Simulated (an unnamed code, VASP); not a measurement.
# FeC2S2N2: VASP beside the unnamed code, part 2 of 2

Aim: how closely do two programs agree when they are given the same cell, functional and k mesh?

VASP 6.6.1 and the unnamed code.

So far. Step 2 (unnamed code: single point, PBE): The run ends at a pressure of -0.99 GPa, with forces up to 0.70 eV/Å.

## 3. VASP: single point, PBE

Level of this step: PBE, spin-polarised from a ferromagnetic start (one magnetic atom a cell); plane waves and PAW (Fe, S, N, C) (VASP).

The same cell, functional, mesh and smearing now go to VASP, with its own data sets and cutoff.

Lines of VASP's logs that name or quote its potential files are left out.

File INCAR:

```
SYSTEM = FeC2S2N2
PREC = Normal
ENCUT = 400
EDIFF = 1E-05
NELM = 120
ISMEAR = 0
SIGMA = 0.05
LREAL = Auto
ALGO = Fast
GGA = PE
NBANDS = 29
ISPIN = 2
MAGMOM = 3 0 0 0 0 0 0
LMAXMIX = 4
LORBIT = 11
LWAVE = .FALSE.
LCHARG = .FALSE.
KPAR = 4
```

File POSCAR:

```
FeC2S2N2
1.0
    5.3150000000     -1.8710000000      0.0000000000
    5.3150000000      1.8710000000      0.0000000000
   -1.6003469016      0.0000000000      5.9567704165
Fe S N C
1 2 2 2
Direct
    0.0000000000      0.0000000000      0.0000000000
    0.3897000000      0.3897000000      0.7332000000
    0.6103000000      0.6103000000      0.2668000000
    0.1403700000      0.1403700000      0.8234200000
    0.8596300000      0.8596300000      0.1765800000
    0.2413900000      0.2413900000      0.7780000000
    0.7586100000      0.7586100000      0.2220000000
```

File KPOINTS:

```
Automatic mesh
0
Gamma
9 9 6
0 0 0
```

The projector-augmented-wave data sets are Fe, S, N and C (PBE family, release 64).

Launch:

```bash
> mpirun -np 4 vasp_std
```

Numbers of over 12 decimals in the logs are rounded to 6 here.

The log of the run:

```text
[banner, memory and clock lines left out]
running    4 mpi-ranks, on    1 nodes
 distrk:  each k-point on    1 cores,    4 groups
 distr:  one band on    1 cores,    1 groups

 POSCAR found type information on POSCAR FeS N C
 POSCAR found :  4 types and       7 ions
|                                                                             |
|               ----> ADVICE to this user running VASP <----                  |
|                                                                             |
|     You have a (more or less) 'small supercell' and for smaller cells       |
|     it is recommended to use the reciprocal-space projection scheme!        |
|     The real-space optimization is not efficient for small cells and it     |
|     is also less accurate ...                                               |
|     Therefore, set LREAL=.FALSE. in the INCAR file.                         |
|                                                                             |

 LDA part: xc-table for (Slater+PW92), standard interpolation
 POSCAR, INCAR and KPOINTS ok, starting setup
 FFT: planning ... GRIDC
 FFT: planning ... GRID_SOFT
 FFT: planning ... GRID
 WAVECAR not read
 entering main loop
       N       E                     dE             d eps       ncg     rms          rms(c)
DAV:   1     0.248922063487E+03    0.24892E+03   -0.14402E+04 16256   0.966E+02
DAV:   2    -0.255929242597E+02   -0.27451E+03   -0.25992E+03 18297   0.258E+02
DAV:   3    -0.559442394626E+02   -0.30351E+02   -0.29513E+02 21193   0.988E+01
DAV:   4    -0.570152102015E+02   -0.10710E+01   -0.10541E+01 19826   0.213E+01
DAV:   5    -0.570544094148E+02   -0.39199E-01   -0.39128E-01 21503   0.378E+00    0.286E+01
RMM:   6    -0.731850642251E+02   -0.16131E+02   -0.94953E+01 22947   0.785E+01    0.772E+01
RMM:   7    -0.507354925594E+02    0.22450E+02   -0.21827E+01 16767   0.385E+01    0.144E+01
RMM:   8    -0.496883703972E+02    0.10471E+01   -0.35399E+00 16972   0.121E+01    0.878E+00
RMM:   9    -0.496989090455E+02   -0.10539E-01   -0.61063E-01 18925   0.517E+00    0.641E+00
RMM:  10    -0.499614047981E+02   -0.26250E+00   -0.24274E-01 20013   0.281E+00    0.669E+00
RMM:  11    -0.500177750911E+02   -0.56370E-01   -0.93069E-02 20084   0.177E+00    0.368E+00
RMM:  12    -0.500129615177E+02    0.48136E-02   -0.66349E-02 19851   0.138E+00    0.246E+00
RMM:  13    -0.500076998366E+02    0.52617E-02   -0.32008E-02 20661   0.921E-01    0.158E+00
RMM:  14    -0.500148520758E+02   -0.71522E-02   -0.11026E-02 20898   0.580E-01    0.882E-01
[...]
RMM:  18    -0.500176902930E+02   -0.98251E-04   -0.13685E-04 19319   0.762E-02    0.210E-01
RMM:  19    -0.500176628183E+02    0.27475E-04   -0.27346E-05 15420   0.359E-02    0.206E-01
RMM:  20    -0.500178552024E+02   -0.19238E-03   -0.47290E-05 15670   0.489E-02    0.178E-01
RMM:  21    -0.500181269929E+02   -0.27179E-03   -0.38440E-04 23335   0.132E-01    0.108E-01
RMM:  22    -0.500182341770E+02   -0.10718E-03   -0.26475E-04 22444   0.115E-01    0.479E-02
RMM:  23    -0.500183444230E+02   -0.11025E-03   -0.63077E-05 17664   0.597E-02    0.316E-02
RMM:  24    -0.500183741864E+02   -0.29763E-04   -0.11932E-05 11656   0.311E-02    0.125E-02
RMM:  25    -0.500183782886E+02   -0.41023E-05   -0.70080E-06 10534   0.200E-02
   1 F= -.50018378E+02 E0= -.50016991E+02  d E =-.277439E-02  mag=     4.0000
```

Parts of OUTCAR (step 3):

```text
ion  position               nearest neighbor table
   1  0.000  0.000  0.000-   4 2.06   5 2.06   3 2.57   3 2.57   2 2.57   2 2.57
   2  0.390  0.390  0.733-   6 1.67   1 2.57   1 2.57
   3  0.610  0.610  0.267-   7 1.67   1 2.57   1 2.57
   4  0.140  0.140  0.823-   6 1.18   1 2.06
   5  0.860  0.860  0.177-   7 1.18   1 2.06
   6  0.241  0.241  0.778-   4 1.18   2 1.67
   7  0.759  0.759  0.222-   5 1.18   3 1.67

  LATTYP: Found a base centered monoclinic cell.
 ALAT       =    10.6300000000
 B/A-ratio  =     0.3520225776
 C/A-ratio  =     0.5802445908
 COS(beta)  =    -0.2594596144

 Subroutine GETGRP returns: Found  4 space group operations
 (whereof  4 operations were pure point group operations)

The static configuration has the point symmetry C_2h.

 Found    140 irreducible k-points:

   k-points           NKPTS =    140   k-points in BZ     NKDIM =    140   number of bands    NBANDS=     29

   dimension x,y,z NGX =    28 NGY =   28 NGZ =   30
   dimension x,y,z NGXF=    56 NGYF=   56 NGZF=   60

   ENCUT  =  400.0 eV  29.40 Ry    5.42 a.u.   9.19  9.19 10.06*2*pi/ulx,y,z

   NELECT =      38.0000    total number of electrons

 k-points in reciprocal lattice and weights: Automatic mesh
   0.00000000  0.00000000  0.00000000       0.002
   0.11111111 -0.00000000  0.00000000       0.008
   0.22222222  0.00000000  0.00000000       0.008
   0.33333333  0.00000000  0.00000000       0.008
   0.44444444  0.00000000  0.00000000       0.008
   0.11111111  0.11111111  0.00000000       0.004
   0.22222222  0.11111111  0.00000000       0.008
   0.33333333  0.11111111  0.00000000       0.008
   0.44444444  0.11111111  0.00000000       0.008
[...]
0.44444444  0.44444444  0.50000000       0.004
  -0.44444444  0.44444444  0.50000000       0.004

 average (electrostatic) potential at core
       1 -47.8479       2 -89.9794       3 -89.9794       4 -67.1643       5 -67.1643
       6 -54.0950       7 -54.0950

 E-fermi :   2.1965

 spin component 1
 k-point     1 :       0.0000    0.0000    0.0000
  band No.  band energies     occupation
    ...
     17      -0.3473      1.00000
     18      -0.1910      1.00000
     19      -0.0561      1.00000
     20       1.6078      1.00000
     21       1.6600      1.00000
     22       4.8457      0.00000
     23       5.1944      0.00000
     24       5.9388      0.00000
     25       6.6479      0.00000
     26       6.8216      0.00000
    ...

 k-point     2 :       0.1111   -0.0000    0.0000
  band No.  band energies     occupation
    ...
     17      -0.4632      1.00000
     18      -0.1429      1.00000
     19       0.1576      1.00000
     20       1.5180      1.00000
     21       1.6384      1.00000
     22       4.9655      0.00000
     23       5.3036      0.00000
     24       5.9916      0.00000
     25       6.6375      0.00000
     26       6.8173      0.00000
    ...

 k-point     3 :       0.2222    0.0000    0.0000
  band No.  band energies     occupation
    ...
     17      -0.6016      1.00000
     18      -0.2231      1.00000
     19       0.3377      1.00000
     20       1.2990      1.00000
     21       1.6179      1.00000
     22       5.2363      0.00000
     23       5.4702      0.00000
     24       5.9486      0.00000
     25       6.3966      0.00000
     26       6.8432      0.00000
    ...

 k-point     4 :       0.3333    0.0000    0.0000
  band No.  band energies     occupation
    ...
     17      -0.6954      1.00000
     18      -0.3643      1.00000
     19       0.2318      1.00000
     20       1.2032      1.00000
     21       1.5563      1.00000
     22       5.4466      0.00000
     23       5.4688      0.00000
     24       5.7809      0.00000
     25       6.1469      0.00000
     26       7.0851      0.00000
    ...

 k-point     5 :       0.4444    0.0000    0.0000
  band No.  band energies     occupation
    ...
     17      -0.7416      1.00000
     18      -0.4210      1.00000
     19      -0.1207      1.00000
     20       1.1433      1.00000
     21       1.5740      1.00000
     22       5.3476      0.00000
     23       5.3942      0.00000
     24       5.7743      0.00000
     25       6.1742      0.00000
     26       7.2066      0.00000
    ...

 k-point     6 :       0.1111    0.1111    0.0000
  band No.  band energies     occupation
    ...
     17      -0.5349      1.00000
     18       0.0893      1.00000
     19       0.1278      1.00000
     20       1.5589      1.00000
     21       1.6433      1.00000
     22       4.8841      0.00000
     23       5.2247      0.00000
     24       6.1101      0.00000
     25       6.5947      0.00000
     26       6.8892      0.00000
    ...

  Total       -3.8168425     -1.0368225     -0.7037878      0.0000000      0.0000000      1.2382247
  in kB      -51.6174925    -14.0215839     -9.5177520      0.0000000      0.0000000     16.7452685
  external PRESSURE =     -25.0522761 kB  Pullay stress =       0.0000000 kB

  energy-cutoff  :      400.00
  volume of cell :      118.47
      direct lattice vectors                 reciprocal lattice vectors
     5.315000000 -1.871000000  0.000000000     0.094073377 -0.267236772  0.025273769
     5.315000000  1.871000000  0.000000000     0.094073377  0.267236772  0.025273769
    -1.600346902  0.000000000  5.956770417     0.000000000  0.000000000  0.167876203

 POSITION                                       TOTAL-FORCE (eV/Angst)
 -----------------------------------------------------------------------------------
      0.00000      0.00000      0.00000         0.000000      0.000000      0.000000
      2.96914      0.00000      4.36750        -0.886967      0.000000      0.021514
      6.06052      0.00000      1.58927         0.886967      0.000000     -0.021514
      0.17438      0.00000      4.90492        -0.567320      0.000000      0.196444
      8.85528      0.00000      1.05185         0.567320      0.000000     -0.196444
      1.32091      0.00000      4.63437         1.014472      0.000000      0.028360
      7.70875      0.00000      1.32240        -1.014472      0.000000     -0.028360
 -----------------------------------------------------------------------------------
    total drift:                               -0.000000      0.000000     -0.000000

  FREE ENERGIE OF THE ION-ELECTRON SYSTEM (eV)
  ---------------------------------------------------
  free  energy   TOTEN  =       -50.0183782886 eV

  energy  without entropy=      -50.0156038953  energy(sigma->0) =      -50.01699109

 total charge
# of ion       s       p       d       tot
------------------------------------------
    1        0.306   0.368   6.034   6.708
    2        1.348   2.371   0.000   3.720
    3        1.348   2.371   0.000   3.720
    4        1.307   2.523   0.000   3.830
    5        1.307   2.523   0.000   3.830
    6        0.917   1.721   0.000   2.638
    7        0.917   1.721   0.000   2.638
--------------------------------------------------
tot          7.451  13.599   6.034  27.084

 magnetization (x)
# of ion       s       p       d       tot
------------------------------------------
    1        0.020   0.018   3.399   3.437
    2        0.011   0.093   0.000   0.104
    3        0.011   0.093   0.000   0.104
    4        0.011   0.049   0.000   0.060
    5        0.011   0.049   0.000   0.060
    6        0.002   0.001   0.000   0.004
    7        0.002   0.001   0.000   0.004
--------------------------------------------------
tot          0.068   0.305   3.399   3.771

[... 6 further parts left out ...]
```

The cell holds one magnetic atom, so no antiferromagnetic order fits into it.

## 4. Differences

Known differences besides the potentials themselves: the data sets hold 46 valence electrons in the unnamed code (default PAW (the set named soft_2) files) and 38 in VASP; the cutoff is 420 eV in the unnamed code and 400 eV in VASP (PREC = Normal, projectors in real space); VASP leaves aspherical gradient terms in its spheres out (LASPH is not set), the unnamed code keeps them; site moments are counted in spheres of each program's own size. Total energies have different zeros and are not compared.

Both answers:

```csv
quantity,unnamed code,VASP,difference
pressure (GPa),-0.99,-2.51,+1.52
pressure without the unnamed code's Pulay correction (GPa),-1.25,-2.51,+1.26
total moment (μB),4.00,4.00,0.00
moment on Fe1 (μB),3.21,3.44,-0.23
moment on S2 (μB),0.05,0.10,-0.05
moment on S3 (μB),0.05,0.10,-0.05
moment on N4 (μB),0.04,0.06,-0.02
moment on N5 (μB),0.04,0.06,-0.02
```

Forces (eV/Å; atoms numbered as in POSCAR):

```csv
atom,"unnamed code x, y, z","VASP x, y, z"
Fe1,"0.000, 0.000, 0.000","0.000, 0.000, 0.000"
S2,"-0.702, 0.000, 0.002","-0.887, 0.000, 0.022"
S3,"0.702, 0.000, -0.002","0.887, 0.000, -0.022"
N4,"-0.144, 0.000, 0.116","-0.567, 0.000, 0.196"
N5,"0.144, 0.000, -0.116","0.567, 0.000, -0.196"
C6,"0.376, 0.000, 0.159","1.014, 0.000, 0.028"
C7,"-0.376, 0.000, -0.159","-1.014, 0.000, -0.028"
```

The forces differ by 248 meV/Å r.m.s., which is 54.4 % of the r.m.s. force of 0.46 eV/Å (both taken over all components). The unnamed code's pressure holds a Pulay correction of 0.26 GPa; VASP's holds none.

## 5. What the set-up changes

Further runs change the set-up of one program: the unnamed code's method, potentials or start, or VASP's data sets, cutoff or form of LDA. The table gives the unnamed code less VASP for each quantity, since a change that brings one quantity closer may part another.

```csv
run,r.m.s. force difference (meV/Å),pressure (GPa),total moment (μB)
as above,248,1.5,0
norm-conserving potentials (cutoff 1240 eV),231,1.4,0
```

The further unnamed-code run took 35 s on 4 threads of AMD EPYC 9R45 (Zen 5), shared host.

## 6. Summary of results

```
r.m.s. force difference (single point, PBE) : 54 % of the r.m.s. force
difference in pressure (single point, PBE)  : 1.5 GPa
```

What this shows: The r.m.s. force difference is 54 % of the r.m.s. force (single point, PBE), beyond the 3 % picked in this series as the mark of a large difference. By the marks of this series, far apart in the single point, PBE pair: the r.m.s. force difference, 54 % of the r.m.s. force and the difference in pressure, 1.5 GPa. For single point, PBE, no further run moves any of the tabulated differences by more than a quarter of its size. 1 further run of this series is not shown here. Such differences can come from data sets, numerical settings and the points named under the comparisons, not from the functional's error against experiment.

## Going back: LASPH was left off

The input of VASP's single point in step 3 doesn't set LASPH, which is off by default. Inside the PAW spheres, exchange and correlation then miss part of what the density's non-spherical shape contributes. That usually matters most for d and f shells, such as those of Fe, and VASP doesn't warn of it.

The rerun turns LASPH on. Its thresholds are tighter too, and the first input is also run with tightened thresholds, to tell their effect from the setting's. Changes to INCAR:

```diff
-EDIFF = 1E-05
+EDIFF = 1E-08
-NELM = 120
+NELM = 300
+LASPH = .TRUE.
```

Started by `mpirun -np 4 vasp_std`, it ends with:

```text
RMM:  30    -0.500443741162E+02   -0.36111E-07   -0.45938E-08 16597   0.148E-03    0.124E-03
RMM:  31    -0.500443741358E+02   -0.19692E-07   -0.12250E-08 12178   0.900E-04    0.762E-04
RMM:  32    -0.500443741356E+02    0.25784E-09   -0.32382E-09 10769   0.528E-04
   1 F= -.50044374E+02 E0= -.50042929E+02  d E =-.289062E-02  mag=     4.0000
```

Before and after:

| run | LASPH | pressure (GPa) | moment of the cell (μB) | largest atomic moment (μB) | largest force (eV/Å) |
| --- | --- | --- | --- | --- | --- |
| first run | off | -2.51 | 4.000 | 3.437 | 1.015 |
| tighter thresholds | off | -2.50 | 4.000 | 3.437 | 1.014 |
| rerun | on | -2.54 | 4.000 | 3.436 | 0.979 |

The first run was on 4 MPI ranks of AMD EPYC 7R43 (Zen 3), shared host. The new runs used another build of VASP 6.6.1, on 4 MPI ranks of AMD EPYC (Zen 3) in a virtual machine, shared host.

The largest force goes from 1.015 to 0.979 eV/Å (-3.5 %). Single force components change by up to 0.036 eV/Å. The new values replace the first ones. The other numbers above are still those of the first settings.

Beside the unnamed code, whose run is unchanged (differences are the unnamed code less VASP):

| quantity | unnamed code | VASP, first | VASP, rerun | difference, first | difference, rerun |
| --- | --- | --- | --- | --- | --- |
| pressure (GPa), the unnamed code on PAW | -0.99 | -2.51 | -2.54 | +1.52 | +1.55 |
| moment of the cell (μB), the unnamed code on PAW | 4.000 | 4.000 | 4.000 | 0.000 | 0.000 |
| moment of the cell (μB), the unnamed code on NC | 4.000 | 4.000 | 4.000 | 0.000 | 0.000 |

The r.m.s. difference from the unnamed code's forces, the unnamed code on PAW, goes from 250 to 230 meV/Å. The r.m.s. difference from the unnamed code's forces, the unnamed code on NC, goes from 230 to 220 meV/Å.

[Lines on the potential files, build, host, timing and source positions are cut from VASP's logs without a mark.]

[Logs are printed without paths, hosts, clocks, repeated set-up lines and the standing remarks that a program may print on its own settings, such as how far it seeks lower states.]

[Hosts, paths, dates, database ids (printed as entryN), source tags and the programs' standing remarks are cut or masked in the printed files.]
